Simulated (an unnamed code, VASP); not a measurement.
# WS2 in two plane-wave programs, part 2 of 2

Aim: how closely do two programs agree when they are given the same cell, functional and k mesh? Of the first pair: The structure shown is the start of the unnamed-code relaxation below; VASP solves that cell, so the two are compared at the walk's first step.

VASP 6.6.1 and the unnamed code.

So far: Set-up; the unnamed code: relaxation, PBEsol.

### 3. VASP: single point, PBEsol, start cell, pair 1

Level of this step: PBEsol, no spin polarisation; plane waves and PAW (W, S) (VASP).

The same cell, functional, mesh and smearing now go to VASP, with its own data sets.

Lines of VASP's logs that name or quote its potential files are left out.

The input, INCAR:

```
SYSTEM = WS2
PREC = Accurate
ENCUT = 520
EDIFF = 1E-06
NELM = 120
ISMEAR = 1
SIGMA = 0.2
LREAL = .FALSE.
ALGO = Normal
GGA = PS
NBANDS = 36
LASPH = .TRUE.
LORBIT = 11
LWAVE = .FALSE.
LCHARG = .FALSE.
ISIF = 2
LDIPOL = .TRUE.
IDIPOL = 3
DIPOL = 0.5 0.5 0.339
LVHAR = .TRUE.
GGA_COMPAT = .FALSE.
NELMDL = -8
KPAR = 2
```

The input, POSCAR:

```
WS2
1.0
    4.7179500000      2.7239100000      0.0000000000
    0.0000000000      5.4478190000      0.0000000000
    0.0000000000      0.0000000000     29.5040000000
W S
3 6
Direct
    0.0233151441      0.9533698152      0.3389370594
    0.3333333334      0.3333334367      0.3389370594
    0.6433515226      0.7132970582      0.3389370594
    0.9943954286      0.3333334367      0.3895884965
    0.3389379127      0.6610620574      0.3944486341
    0.6666665334      0.0056048159      0.3944486341
    0.3277287540      0.0056048159      0.2834254847
    0.6722712381      0.3333334367      0.2882856223
    0.0000001333      0.6610620574      0.2834254847
```

The input, KPOINTS:

```
Automatic mesh
0
Gamma
9 9 1
0 0 0
```

PAW data sets: W and S (PBE family, release 64).

On the command line:

```console
mpirun -np 2 vasp_std
```

Numbers of over 12 decimals in the logs are rounded to 6 here.

Output:

```text
[banner, memory and clock lines left out]
running    2 mpi-ranks, on    1 nodes
 distrk:  each k-point on    1 cores,    2 groups
 distr:  one band on    1 cores,    1 groups

 POSCAR found type information on POSCAR W S
 POSCAR found :  2 types and       9 ions
|                                                                             |
|               ----> ADVICE to this user running VASP <----                  |
|                                                                             |
|     You enforced a specific xc type in the INCAR file but a different       |
|     [... a line on the potential file left out ...]
|     I HOPE YOU KNOW WHAT YOU ARE DOING!                                     |
|                                                                             |

 LDA part: xc-table for (Slater+PW92), standard interpolation
 POSCAR, INCAR and KPOINTS ok, starting setup
 FFT: planning ... GRIDC
 FFT: planning ... GRID_SOFT
 FFT: planning ... GRID
 WAVECAR not read
 entering main loop
       N       E                     dE             d eps       ncg     rms          rms(c)
DAV:   1     0.457705209508E+03    0.45771E+03   -0.17250E+04  1800   0.108E+03
DAV:   2     0.708400816284E+01   -0.45062E+03   -0.43424E+03  2912   0.211E+02
DAV:   3    -0.749601449403E+02   -0.82044E+02   -0.81563E+02  2256   0.102E+02
DAV:   4    -0.776438310637E+02   -0.26837E+01   -0.26637E+01  2460   0.233E+01
DAV:   5    -0.777116005205E+02   -0.67769E-01   -0.67569E-01  2696   0.310E+00
DAV:   6    -0.777128295939E+02   -0.12291E-02   -0.12267E-02  2584   0.457E-01
DAV:   7    -0.777128883574E+02   -0.58763E-04   -0.58735E-04  2772   0.726E-02
DAV:   8    -0.777128892668E+02   -0.90940E-06   -0.90890E-06  2256   0.896E-03    0.488E+01
DAV:   9    -0.743282574577E+02    0.33846E+01   -0.15032E+01  2612   0.165E+01    0.225E+01
DAV:  10    -0.740657312826E+02    0.26253E+00   -0.88741E+00  2492   0.139E+01    0.117E+01
DAV:  11    -0.735493166057E+02    0.51641E+00   -0.22122E+00  2548   0.673E+00    0.246E+00
DAV:  12    -0.735191128763E+02    0.30204E-01   -0.46763E-01  2588   0.305E+00    0.137E+00
DAV:  13    -0.735102743269E+02    0.88385E-02   -0.40771E-02  2380   0.107E+00    0.610E-01
DAV:  14    -0.735068478411E+02    0.34265E-02   -0.17378E-02  2664   0.552E-01    0.521E-01
[...]
DAV:  22    -0.735072251318E+02   -0.12777E-04   -0.21230E-06  1800   0.488E-03    0.541E-03
DAV:  23    -0.735072779888E+02   -0.52857E-04   -0.18570E-06  1756   0.396E-03    0.438E-03
DAV:  24    -0.735072968186E+02   -0.18830E-04   -0.68068E-07  1656   0.274E-03    0.288E-03
DAV:  25    -0.735073242863E+02   -0.27468E-04   -0.81179E-07  1668   0.244E-03    0.269E-03
DAV:  26    -0.735073313049E+02   -0.70186E-05   -0.11931E-07  1300   0.107E-03    0.842E-04
DAV:  27    -0.735073391149E+02   -0.78100E-05   -0.15338E-07  1356   0.110E-03    0.610E-04
DAV:  28    -0.735073439120E+02   -0.47971E-05   -0.13159E-07  1332   0.841E-04    0.699E-04
DAV:  29    -0.735073448648E+02   -0.95277E-06   -0.23504E-08  1172   0.493E-04
   1 F= -.73507345E+02 E0= -.73509808E+02  d E =0.738990E-02
```

OUTCAR, selected parts (step 3):

```text
ion  position               nearest neighbor table
   1  0.023  0.953  0.339-   9 2.33   5 2.33   7 2.45   6 2.45   4 2.49   8 2.49   2 2.93   3 2.95
                             3 2.95   2 3.26   2 3.26
   2  0.333  0.333  0.339-   8 2.38   4 2.38   5 2.43   7 2.43   6 2.43   9 2.43   1 2.93   3 2.93
                             3 3.26   1 3.26   1 3.26   3 3.26
   3  0.643  0.713  0.339-   6 2.33   7 2.33   5 2.45   9 2.45   8 2.49   4 2.49   2 2.93   1 2.95
                             1 2.95   2 3.26   2 3.26
   4  0.994  0.333  0.390-   2 2.38   1 2.49   3 2.49
   5  0.339  0.661  0.394-   1 2.33   2 2.43   3 2.45
   6  0.667  0.006  0.394-   3 2.33   2 2.43   1 2.45
   7  0.328  0.006  0.283-   3 2.33   2 2.43   1 2.45
   8  0.672  0.333  0.288-   2 2.38   3 2.49   1 2.49
   9  0.000  0.661  0.283-   1 2.33   2 2.43   3 2.45

  LATTYP: Found a hexagonal cell.
 ALAT       =     5.4478190000
 C/A-ratio  =     5.4157452735

 Subroutine GETGRP returns: Found  4 space group operations
 (whereof  1 operations were pure point group operations)

The static configuration has the point symmetry C_1 .
 The point group associated with its full space group is C_2h.

 Found     25 irreducible k-points:

   k-points           NKPTS =     25   k-points in BZ     NKDIM =     25   number of bands    NBANDS=     36

   dimension x,y,z NGX =    42 NGY =   42 NGZ =  224
   dimension x,y,z NGXF=    84 NGYF=   84 NGZF=  448

   ENCUT  =  520.0 eV  38.22 Ry    6.18 a.u.  10.13 10.13 54.86*2*pi/ulx,y,z

   NELECT =      54.0000    total number of electrons

 k-points in reciprocal lattice and weights: Automatic mesh
   0.00000000  0.00000000  0.00000000       0.012
   0.11111111  0.00000000  0.00000000       0.049
   0.00000000  0.11111111  0.00000000       0.025
   0.22222222  0.00000000  0.00000000       0.049
   0.00000000  0.22222222  0.00000000       0.025
   0.33333333  0.00000000  0.00000000       0.049
  -0.00000000  0.33333333  0.00000000       0.025
   0.44444444  0.00000000  0.00000000       0.049
   0.00000000  0.44444444  0.00000000       0.025
[...]
-0.22222222  0.33333333  0.00000000       0.049
  -0.33333333  0.33333333  0.00000000       0.025

 dipolmoment           0.000000      0.000000      0.000018 electrons x Angstroem

 average (electrostatic) potential at core
       1 -48.4904       2 -48.8892       3 -48.4904       4 -94.4212       5 -94.8511
       6 -94.8511       7 -94.8511       8 -94.4212       9 -94.8511

 E-fermi :  -2.4992

 k-point     1 :       0.0000    0.0000    0.0000
  band No.  band energies     occupation
    ...
     23      -3.7822      2.00000
     24      -3.3116      2.00000
     25      -3.2890      2.00000
     26      -2.9458      2.00701
     27      -2.8298      2.04125
     28      -2.2486     -0.07068
     29      -2.0288     -0.00437
     30      -2.0182     -0.00350
     31      -1.5771     -0.00000
     32      -0.7813     -0.00000
    ...

 k-point     2 :       0.1111    0.0000    0.0000
  band No.  band energies     occupation
    ...
     23      -3.8857      2.00000
     24      -3.7066      2.00000
     25      -3.5974      2.00000
     26      -2.9471      2.00685
     27      -2.7504      2.07062
     28      -2.3626      0.09247
     29      -2.0854     -0.01272
     30      -1.9061     -0.00023
     31      -1.2629     -0.00000
     32      -0.6435     -0.00000
    ...

 k-point     3 :       0.0000    0.1111    0.0000
  band No.  band energies     occupation
    ...
     23      -3.9679      2.00000
     24      -3.5847      2.00000
     25      -3.4976      2.00000
     26      -3.3316      2.00000
     27      -2.4919      0.93851
     28      -2.1966     -0.05416
     29      -2.1928     -0.05240
     30      -1.8714     -0.00008
     31      -1.4031     -0.00000
     32      -0.6319     -0.00000
    ...

  Total        1.2334559      2.4881919     -2.1182674     -1.0866336      0.4551264      0.7883028
  in kB        2.6060173      5.2569949     -4.4754268     -2.2958145      0.9615805      1.6655080
  external PRESSURE =       1.1291951 kB  Pullay stress =       0.0000000 kB

  energy-cutoff  :      520.00
  volume of cell :      758.33
      direct lattice vectors                 reciprocal lattice vectors
     4.717950000  2.723910000  0.000000000     0.211956464  0.000000000  0.000000000
     0.000000000  5.447819000  0.000000000    -0.105978252  0.183559696  0.000000000
     0.000000000  0.000000000 29.504000000     0.000000000  0.000000000  0.033893709

 POSITION                                       TOTAL-FORCE (eV/Angst)
 -----------------------------------------------------------------------------------
      0.11000      5.25729     10.00000        -0.070056      0.121341      0.000000
      1.57265      2.72391     10.00000         0.000000      0.000000      0.000000
      3.03530      5.63834     10.00000         0.070056     -0.121341      0.000000
      4.69151      4.52458     11.49442        -0.185746     -0.107241     -0.363035
      1.59909      4.52458     11.63781         0.254560      0.032584     -0.146493
      3.14530      1.84647     11.63781         0.155499      0.204164     -0.146493
      1.54621      0.92324      8.36219        -0.254560     -0.032584      0.146493
      3.17174      3.64715      8.50558         0.185746      0.107241      0.363035
      0.00000      3.60135      8.36219        -0.155499     -0.204164      0.146493
 -----------------------------------------------------------------------------------
    total drift:                                0.000000      0.000001      0.000195

  FREE ENERGIE OF THE ION-ELECTRON SYSTEM (eV)
  ---------------------------------------------------
  free  energy   TOTEN  =       -73.5073448648 eV

  energy  without entropy=      -73.5147347633  energy(sigma->0) =      -73.50980816

 vacuum level on the upper side and lower side of the slab         2.396         2.396

 total charge
# of ion       s       p       d       tot
------------------------------------------
    1        0.573   0.715   4.313   5.601
    2        0.579   0.737   4.224   5.540
    3        0.573   0.715   4.313   5.601
    4        1.351   2.352   0.000   3.704
    5        1.359   2.321   0.000   3.680
    6        1.359   2.321   0.000   3.680
    7        1.359   2.321   0.000   3.680
    8        1.351   2.352   0.000   3.704
    9        1.359   2.321   0.000   3.680
--------------------------------------------------
tot          9.863  16.156  12.849  38.868

[... 3 further parts left out ...]
```

This run has no spin polarisation, so a moment on W, if there is one, isn't seen.

### 4. Side by side

Known differences besides the potentials themselves: the unnamed code cuts the interaction across the vacuum, VASP repeats the sheet with a dipole correction (LDIPOL); the data sets hold 78 valence electrons in the unnamed code (on its PAW soft_1 files) and 54 in VASP; the cutoff is 420 eV in the unnamed code and 520 eV in VASP; the unnamed code makes its cores anew for this functional, VASP keeps those of its PBE data sets. Total energies have different zeros and are not compared.

Forces (eV/Å; atoms numbered as in POSCAR):

| atom | unnamed code x, y, z | VASP x, y, z |
| --- | --- | --- |
| W1 | -0.073, 0.127, 0.000 | -0.070, 0.121, 0.000 |
| W2 | 0.000, 0.000, 0.000 | 0.000, 0.000, 0.000 |
| W3 | 0.073, -0.127, 0.000 | 0.070, -0.121, 0.000 |
| S4 | -0.174, -0.101, -0.347 | -0.186, -0.107, -0.363 |
| S5 | 0.246, 0.038, -0.129 | 0.255, 0.033, -0.146 |
| S6 | 0.156, 0.194, -0.129 | 0.155, 0.204, -0.146 |
| S7 | -0.246, -0.038, 0.129 | -0.255, -0.033, 0.146 |
| S8 | 0.174, 0.101, 0.347 | 0.186, 0.107, 0.363 |
| S9 | -0.156, -0.194, 0.129 | -0.155, -0.204, 0.146 |

The forces differ by 9.9 meV/Å r.m.s., which is 6.0 % of the r.m.s. force of 0.166 eV/Å (both taken over all components). Where the cell holds vacuum, a pressure given here is an average over it and none of the material.

### 5. The unnamed code: relaxation, PBEsol

This run makes the geometry at which the two programs are then compared.

The structure compared here is the end of the unnamed-code relaxation.

This is the run of step 2 again, met here at its other cell.

### 6. VASP: single point, PBEsol, relaxed cell, pair 2

The same cell, functional, mesh and smearing now go to VASP, with its own data sets.

INCAR is that of step 3.

The input, POSCAR:

```
WS2
1.0
    4.7681604403      2.7528987138      0.0000000000
   -0.0295825200      5.5570358551      0.0000000000
    0.0000000000      0.0000000000     29.5040000000
W S
3 6
Direct
    0.0259669243      0.9480661515      0.3389370737
    0.3333333334      0.3333333334      0.3389370737
    0.6406997424      0.7186005152      0.3389370737
    0.9892176086      0.3333333334      0.3869703569
    0.3437149507      0.6581991214      0.3935467043
    0.6685807387      0.0084675453      0.3935467043
    0.3229517160      0.0084675453      0.2843274430
    0.6774490581      0.3333333334      0.2909037904
    0.9980859280      0.6581991214      0.2843274430
```

KPOINTS is that of step 3.

On the command line:

```console
mpirun -np 2 vasp_std
```

Output:

```text
[banner, memory and clock lines left out]
running    2 mpi-ranks, on    1 nodes
[...]
[... a notice as in an earlier step ...]

 LDA part: xc-table for (Slater+PW92), standard interpolation
 POSCAR, INCAR and KPOINTS ok, starting setup
[...]
entering main loop
       N       E                     dE             d eps       ncg     rms          rms(c)
DAV:   1     0.459770082083E+03    0.45977E+03   -0.17130E+04  1800   0.107E+03
DAV:   2     0.927155522879E+01   -0.45050E+03   -0.43277E+03  2924   0.209E+02
DAV:   3    -0.749816341678E+02   -0.84253E+02   -0.83757E+02  2216   0.103E+02
DAV:   4    -0.778363704758E+02   -0.28547E+01   -0.28301E+01  2448   0.238E+01
[...]
DAV:  28    -0.735930808063E+02   -0.40226E-05   -0.93103E-08  1276   0.695E-04    0.766E-04
DAV:  29    -0.735930826245E+02   -0.18182E-05   -0.45839E-08  1208   0.534E-04    0.420E-04
DAV:  30    -0.735930832371E+02   -0.61255E-06   -0.17546E-08  1176   0.368E-04
   1 F= -.73593083E+02 E0= -.73595159E+02  d E =0.622667E-02
```

From OUTCAR (step 6):

```text
  Total       -0.5300492     -0.5441261     -0.2338615      0.0121910     -0.0136384     -0.0236212
  in kB       -1.0829766     -1.1117380     -0.4778171      0.0249081     -0.0278655     -0.0482619
  external PRESSURE =      -0.8908439 kB  Pullay stress =       0.0000000 kB

 POSITION                                       TOTAL-FORCE (eV/Angst)
 -----------------------------------------------------------------------------------
      0.09577      5.33992     10.00000         0.004726     -0.008185     -0.000000
      1.57953      2.76998     10.00000         0.000000      0.000000     -0.000000
      3.03370      5.75707     10.00000        -0.004726      0.008185     -0.000000
      4.70689      4.57556     11.41717        -0.012200     -0.007044     -0.015977
      1.61942      4.60385     11.61120         0.006037     -0.006464     -0.017967
      3.18765      1.88759     11.61120        -0.002580      0.008460     -0.017967
      1.53964      0.93611      8.38880        -0.006037      0.006464      0.017967
      3.22032      3.71729      8.58283         0.012200      0.007044      0.015977
      4.73956      6.40527      8.38880         0.002580     -0.008460      0.017967
 -----------------------------------------------------------------------------------
    total drift:                                0.000001      0.000000      0.000113

  FREE ENERGIE OF THE ION-ELECTRON SYSTEM (eV)
  ---------------------------------------------------
  free  energy   TOTEN  =       -73.5930832371 eV

  energy  without entropy=      -73.5993099115  energy(sigma->0) =      -73.59515880

[... 1 part as in an earlier step ...]

[... 2 further parts left out ...]
[key lines of the parts left out:]
E-fermi :  -2.6307
```

The run ends at a pressure of -0.09 GPa, with forces up to 0.021 eV/Å.

### 7. Comparison

What differs besides the data sets and the points named for the pairs above, as far as they apply: the data sets hold 78 valence electrons in the unnamed code (on its PAW soft_1 files) and 54 in VASP. Total energies have different zeros and are not compared.

The largest component of a force difference here is 18 meV/Å. Where the cell holds vacuum, a pressure given here is an average over it and none of the material.

### 8. Results

```json
{"r.m.s. force difference (single point, PBEsol, start cell, pair 1)": "9.9 meV/Å", "r.m.s. force difference (single point, PBEsol, relaxed cell, pair 2)": "10.0 meV/Å"}
```

What this shows: The r.m.s. force difference is 10.0 meV/Å (single point, PBEsol, relaxed cell, pair 2), within the 12 meV/Å picked in this series as the mark of a large difference. The data sets hold unlike numbers of valence electrons (78 in the unnamed code and 54 in VASP), so part of the differences may come from the potentials. How closely two codes agree says nothing of how well the functional describes the real material.

[Lines on the potential files, build, host, timing and source positions are cut from VASP's logs without a mark.]

[Logs are printed without paths, hosts, clocks, repeated set-up lines and the standing remarks that a program may print on its own settings, such as how far it seeks lower states.]

[Hosts, paths, dates, database ids (printed as entryN), source tags and the programs' standing remarks are cut or masked in the printed files.]
